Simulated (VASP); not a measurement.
# Be3CdTe4 (P1) in VASP: relaxation of cell and atoms with PBE

Aim: the relaxation of cell and atoms of Be3CdTe4 with PBE.

All numbers are computed with VASP 6.6.1; they aren't measurements. Logs are shortened: lines on timing, memory, paths and dates and some standing lists are left out, and cuts for length are marked.

### 1 The structure

The typed cell holds 8 atoms: a = 7.296 Å, b = 7.073 Å, c = 7.350 Å, α = 130.84°, β = 132.49°, γ = 70.02°.

The cell was built by a generator and needn't be a form met in nature.

### 2 Relaxation of cell and atoms, PBE

The input, INCAR:

```
ALGO = Fast ; EDIFF = 1E-5
EDIFFG = -0.03 ; ENCUT = 520
GGA = PE ; IBRION = 2
ISIF = 3 ; ISMEAR = 0
ISYM = 0 ; KPAR = 2
LASPH = T ; LCHARG = F
LREAL = Auto ; LWAVE = F
NELM = 80 ; NSW = 110
PREC = Normal ; SIGMA = 0.05
```

The input, KPOINTS:

```
k-points
0
Gamma
  4 4 4
```

The input, POSCAR:

```
Be3CdTe4
1.0
   -3.0481436700      2.9175890100      5.9526996900
    2.8332703200     -2.8600967000      5.8151074400
    3.1690267400      2.9809797700     -5.9236560200
Be Cd Te
3 1 4
Direct
    0.2394407200      0.7624460200      0.5108657400
    0.7458188100      0.2043701800      0.4633764500
    0.9778606500      0.0189207000      0.9798183300
    0.5099910000      0.4851544600      0.9949518900
    0.6765244000      0.6353278200      0.5739249000
    0.0846725800      0.0871024600      0.4293717400
    0.3480933400      0.8764662600      0.9584356500
    0.8953302900      0.3575016400      0.9802717000
```

Potentials or basis: VASP PAW PBE potentials, release 64 (Be, Cd, Te).

The run is started by

```console
$ cat potpaw_PBE.64/Be/POTCAR potpaw_PBE.64/Cd/POTCAR potpaw_PBE.64/Te/POTCAR > POTCAR
$ mpirun -np 2 vasp_std > vasp.out
```

OUTCAR:

```text
EDIFF = 1E-5
   EDIFFG = -0.03
   ENCUT = 520
   GGA = PE
   IBRION = 2
   ISIF = 3
   ISMEAR = 0
   ISYM = 0
   LASPH = T
   LREAL = Auto
   NELM = 80
   NSW = 110
   PREC = Normal

 ion  position               nearest neighbor table
   1  0.239  0.762  0.511-   7 2.35   6 2.45   8 2.61   5 2.79
   2  0.746  0.204  0.463-   6 2.45   7 2.52   5 2.54   8 2.57
   3  0.978  0.019  0.980-   8 2.26   5 2.39   6 2.54   7 2.62
   4  0.510  0.485  0.995-   8 2.70   7 2.73   6 2.84   5 2.95
   5  0.677  0.635  0.574-   3 2.39   2 2.54   1 2.79   4 2.95   6 3.68
   6  0.085  0.087  0.429-   1 2.45   2 2.45   3 2.54   4 2.84   5 3.68
   7  0.348  0.876  0.958-   1 2.35   2 2.52   3 2.62   4 2.73
   8  0.895  0.358  0.980-   3 2.26   2 2.57   1 2.61   4 2.70

IMPORTANT INFORMATION: All symmetrisations will be switched off!
NOSYMM: (Re-)initialisation of all symmetry stuff for point group C_1.

----------------------------------------------------------------------------------------

                                     Primitive cell

  volume of cell :     208.1588

  direct lattice vectors                    reciprocal lattice vectors
    -3.048143670  2.917589010  5.952699690    -0.001885524  0.169157114  0.084116744
     2.833270320 -2.860096700  5.815107440     0.168273756 -0.003882179  0.088069147
     3.169026740  2.980979770 -5.923656020     0.163295439  0.166175451  0.002169820

  length of vectors
     7.296447016  7.072697391  7.349739554     0.188926734  0.189966584  0.232990105

  position of ions in fractional coordinates (direct lattice)
     0.239440720  0.762446020  0.510865740
     0.745818810  0.204370180  0.463376450
     0.977860650  0.018920700  0.979818330
     0.509991000  0.485154460  0.994951890
     0.676524400  0.635327820  0.573924900
     0.084672580  0.087102460  0.429371740
     0.348093340  0.876466260  0.958435650
     0.895330290  0.357501640  0.980271700

  ion indices of the primitive-cell ions
   primitive index   ion index
                 1           1
                 2           2
                 3           3
                 4           4
                 5           5
                 6           6
                 7           7
                 8           8

----------------------------------------------------------------------------------------

 KPOINTS: k-points

Automatic generation of k-mesh.
 Grid dimensions read from file:
 generate k-points for:    4    4    4

 Generating k-lattice:

[... 85 lines left out ...]
   LORBIT       =      0    0 simple, 1 ext, 2 COOP (PROOUT), +10 PAW based schemes
   GGA     = PE    functional components
   LHFCALC =     F    Hartree Fock is set to
   AEXX    =    0.0000 exact exchange contribution
   IVDW    =     0    specifies the selected vdW correction
   LEPSILON=     F    determine dielectric tensor
   LRPA    =     F    only Hartree local field effects (RPA)
 conjugate gradient relaxation of ions
 non-spin polarized calculation
 RMM-DIIS sequential band-by-band and
 Gauss-broadening in eV      SIGMA  =   0.05
  energy-cutoff  :      520.00
  volume of cell :      208.16
 maximum number of plane-waves:      5628
   NGX = 27   NGY = 27   NGZ = 27

--------------------------------------- Ionic step        1  -------------------------------------------

 number of electron      41.9999999 magnetization

 Free energy of the ion-electron system (eV)
  ---------------------------------------------------
  ext. energy  EPLUGINS =         0.00000000
  ---------------------------------------------------
  free energy    TOTEN  =       -26.65852253 eV

  energy without entropy =      -26.65852253  energy(sigma->0) =      -26.65852253

------------------------ aborting loop because EDIFF is reached ----------------------------------------

  FORCE on cell =-STRESS in cart. coord.  units (eV):
  Direction    XX          YY          ZZ          XY          YZ          ZX
  --------------------------------------------------------------------------------------
  -------------------------------------------------------------------------------------
  Total       -0.0780764      0.7183898      1.0941453     -2.8405109     -1.1609652      2.0330677
  in kB       -0.6009463      5.5293726      8.4215246    -21.8631218     -8.9358305     15.6483140
  external PRESSURE =       4.4499836 kB  Pullay stress =       0.0000000 kB
[... 107 lines left out ...]
  FREE ENERGIE OF THE ION-ELECTRON SYSTEM (eV)
  ---------------------------------------------------
  free  energy   TOTEN  =       -27.1436033183 eV

  energy  without entropy=      -27.1436033183  energy(sigma->0) =      -27.14360332

[... ionic steps 4 to 13 ...]

--------------------------------------- Ionic step       14  -------------------------------------------

 number of electron      41.9999993 magnetization

------------------------ aborting loop because EDIFF is reached ----------------------------------------
[... 79 lines left out ...]
--------------------------------------- Ionic step       16  -------------------------------------------

 number of electron      41.9999995 magnetization

 Free energy of the ion-electron system (eV)
  ---------------------------------------------------
  ext. energy  EPLUGINS =         0.00000000
  ---------------------------------------------------
  free energy    TOTEN  =       -27.34700079 eV

  energy without entropy =      -27.34700079  energy(sigma->0) =      -27.34700079

 E-fermi :   4.2842     XC(G=0):  -8.8685

 val. band max:        4.0484636541   @ k =   0.0000   0.0000   0.0000
 cond. band min:       6.0932204133   @ k =   0.5000   0.5000   0.5000
 fundamental gap:      2.0447567592
 Fermi energy:         4.2841885641

 k-point     1 :       0.0000    0.0000    0.0000
  band No.  band energies     occupation
      1      -7.8203      2.00000
      2      -6.4481      2.00000
      3      -6.4140      2.00000
      4      -6.4137      2.00000
      5      -4.0701      2.00000
      6      -4.0645      2.00000
[... 685 lines left out ...]
     25       7.8591      0.00000
     26       8.6533      0.00000

 [... further k-points ...]

------------------------ aborting loop because EDIFF is reached ----------------------------------------

  FORCE on cell =-STRESS in cart. coord.  units (eV):
  Direction    XX          YY          ZZ          XY          YZ          ZX
  --------------------------------------------------------------------------------------
  -------------------------------------------------------------------------------------
  Total        0.0410952      0.0651941      0.0500852      0.0375421      0.0070957      0.0015665
  in kB        0.3204511      0.5083685      0.3905525      0.2927446      0.0553310      0.0122154
  external PRESSURE =       0.4064574 kB  Pullay stress =       0.0000000 kB
[... 23 lines left out ...]
  FREE ENERGIE OF THE ION-ELECTRON SYSTEM (eV)
  ---------------------------------------------------
  free  energy   TOTEN  =       -27.3470007925 eV

  energy  without entropy=      -27.3470007925  energy(sigma->0) =      -27.34700079

 reached required accuracy - stopping structural energy minimisation
```

CONTCAR:

```text
Be3CdTe4
   1.00000000000000
    -2.9647056612507767    2.9594230069978233    5.8563720892190805
     2.9600650095052021   -2.9647081990184452    5.8566723979024395
     2.9637941661160632    2.9629524706649430   -5.8592867254023338
  Be              Cd              Te
     3     1     4
Direct
     0.2456881216033727    0.7403674674850380    0.4840932236504514
     0.7460498760794659    0.2397502243303506    0.4842695564984580
     0.9984326081109417    0.9915585175822650    0.9875587883898809
     0.4991578467820300    0.4922064142605062    0.9905975860502435
     0.6377964899583025    0.6314985554770053    0.5387771748270752
     0.0877933546081510    0.0822084817655582    0.4371411850398926
     0.3566410278415174    0.8995826224299927    0.9844233617431674
     0.9061724650162113    0.3501172566692810    0.9841555238008364

  0.00000000E+00  0.00000000E+00  0.00000000E+00
  0.00000000E+00  0.00000000E+00  0.00000000E+00
  0.00000000E+00  0.00000000E+00  0.00000000E+00
  0.00000000E+00  0.00000000E+00  0.00000000E+00
  0.00000000E+00  0.00000000E+00  0.00000000E+00
  0.00000000E+00  0.00000000E+00  0.00000000E+00
  0.00000000E+00  0.00000000E+00  0.00000000E+00
  0.00000000E+00  0.00000000E+00  0.00000000E+00
```

Wall time 4.8 min (2 MPI ranks of Intel Xeon 6975P-C (Granite Rapids), shared host); peak memory 0.33 GiB.

What came out:

```yaml
Free_energy: -27.3470 eV
Relaxed_volume: 25.68 Å³/atom
Relaxed_cell: a = 7.200 Å, b = 7.201 Å, c = 7.204 Å, α = 131.43°, β = 131.44°, γ = 71.15°
Space_group_after_relaxing_to_0.05_Å: Cm (No. 8)
Energy_gained_by_relaxing: 86.1 meV/atom
Ionic_steps: 16
Pressure_after_relaxing: 0.0 GPa
Largest_force_after_relaxing: 0.021 eV/Å
Band_gap_on_the_k_mesh: 2.04 eV, indirect (least direct gap 2.12 eV)
```

Forces on the atoms (eV/Å):
```
Be   0.006  0.009  0.001
Be  -0.001  0.007  0.008
Be  -0.003 -0.016  0.001
Cd  -0.011 -0.014  0.010
Te  -0.007 -0.005  0.002
Te   0.001  0.009 -0.007
Te   0.016 -0.007 -0.006
Te  -0.001  0.018 -0.008
```

Step by step:
```csv
step,energy change (eV),largest force (eV/Å),pressure (GPa),volume (Å³)
1,0.0000,1.5692,0.44,208.16
2,-0.4308,0.9412,-0.83,210.24
3,-0.4851,0.6361,-1.09,211.32
4,-0.5982,0.4433,-0.02,205.83
5,-0.6127,0.4478,0.75,202.86
6,-0.6533,0.2495,0.11,205.19
7,-0.6544,0.2466,-0.01,205.64
8,-0.6731,0.1264,-0.16,206.21
9,-0.6765,0.1347,-0.23,206.55
10,-0.6828,0.0851,0.08,205.14
11,-0.6835,0.0939,0.28,204.41
12,-0.6870,0.0794,0.05,205.44
13,-0.6870,0.0815,0.02,205.55
14,-0.6881,0.0442,-0.08,205.89
15,-0.6881,0.0418,-0.07,205.91
16,-0.6885,0.0206,0.04,205.47
```

Final structure:
```
Be Cd Te
1.0
    -2.96471    2.95942    5.85637
     2.96007   -2.96471    5.85667
     2.96379    2.96295   -5.85929
Be Cd Te
3 1 4
Direct
  0.24569 0.74037 0.48409
  0.74605 0.23975 0.48427
  0.99843 0.99156 0.98756
  0.49916 0.49221 0.99060
  0.63780 0.63150 0.53878
  0.08779 0.08221 0.43714
  0.35664 0.89958 0.98442
  0.90617 0.35012 0.98416
```

Caveat: spin-orbit coupling is left out, which moves the levels of the heavy elements.

A second look at the settings:

The output of the VASP run above holds a warning:

```
You have a (more or less) 'small supercell' and for smaller cells
it is recommended to use the reciprocal-space projection scheme!
The real-space optimization is not efficient for small cells and it
is also less accurate ...
Therefore, set LREAL=.FALSE. in the INCAR file.
```

LREAL = Auto evaluates the projectors on a real-space grid. That approximation is meant to save time in large cells, and LREAL = .FALSE. avoids its error.

The run was repeated with this line in the INCAR, and nothing else changed:

```
LREAL = .FALSE.
```

The warning no longer appears.

|  | first run | second run |
| --- | --- | --- |
| energy per atom, σ → 0 (eV) | -3.4184 | -3.4178 |
| relaxed volume per atom (Å³) | 25.68 | 25.68 |
| relaxed length of the first cell vector (Å) | 7.200 | 7.200 |
| relaxed length of the second cell vector (Å) | 7.201 | 7.201 |
| relaxed length of the third cell vector (Å) | 7.204 | 7.204 |
| gap on the k mesh (eV) | 2.04 | 2.05 |

Here the values hardly move, which could only be known by checking.

Both runs used VASP 6.6.1, the later one in a build with local bug fixes. The second took 11 min on one core of an Intel Xeon 6975P-C, on a shared host.
